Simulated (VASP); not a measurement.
Here is a VASP 6.6.1 calculation.

Contents of INCAR:

```
SYSTEM = TaN
  PREC = Accurate
  ENCUT = 520
  EDIFF = 1E-8
  ISMEAR = -1
  SIGMA = 0.15
  LREAL = .FALSE.
  LASPH = .TRUE.
  NELM = 60
  ALGO = Normal
  ISIF = 2
  LWAVE = .FALSE.
  LCHARG = .FALSE.
  GGA = PE
  IBRION = 8
  NSW = 1
```

KPOINTS

```
Automatic mesh
0
G
  16 16 16
  0 0 0
```

File POSCAR:

```
TaN
1.0
    0.0000000000      2.2004855103      2.2004855103
    2.2004855103      0.0000000000      2.2004855103
    2.2004855103      2.2004855103      0.0000000000
Ta N
1 1
Direct
    0.5000000000      0.5000000000      0.5000000000
    0.0000000000      0.0000000000      0.0000000000
```

Potentials or basis: VASP PAW PBE potentials, release 64 (Ta_pv, N).

Command:

```bash
$ cat potpaw_PBE.64/Ta_pv/POTCAR potpaw_PBE.64/N/POTCAR > POTCAR
$ mpirun -np 1 vasp_std > vasp.out
```

Q: Estimate the highest phonon frequency at Γ, LO-TO splitting left out.

A: 398 cm⁻¹.

Phonon frequencies in cm⁻¹ (negative: imaginary):
| q point | frequencies |
| --- | --- |
| (0.000, 0.000, 0.000) | 0 0 0 398 398 398 |

Caveat: the cell wasn't relaxed at this level first, which shifts response properties.

Timing: the PBE phonon run behind this took 1.9 min on one MPI rank of Intel Xeon Platinum 8559C (Emerald Rapids). The host was shared with other jobs.

Follow-up:

The output of the VASP run above holds a warning:

```
Your highest band is occupied at some k-points! Unless you are
performing a calculation for an insulator or semiconductor, without
unoccupied bands, you have included TOO FEW BANDS!! Please increase
the parameter NBANDS in file INCAR to ensure that the highest band
is unoccupied at all k-points. It is always recommended to include
a few unoccupied bands to accelerate the convergence of
molecular-dynamics runs (even for insulators or semiconductors),
since the presence of unoccupied bands improves wavefunction
prediction and helps to suppress 'band-crossings'.
```

With 12 bands the highest one wasn't always empty. A run without an empty band can't tell whether further states should be occupied, and if they should, its results are off.

So the calculation was run again with this line in the INCAR, all else as before:

```
NBANDS = 18
```

The warning no longer appears.

|  | first run | second run |
| --- | --- | --- |
| highest mode of the calculated cell (cm⁻¹) | 398 | 398 |

Here the values hardly move, which could only be known by checking.

Both runs used VASP 6.6.1, the later one in a build with local bug fixes. The second took 182 s on one core of an Intel Xeon 6975P-C, on a shared host.
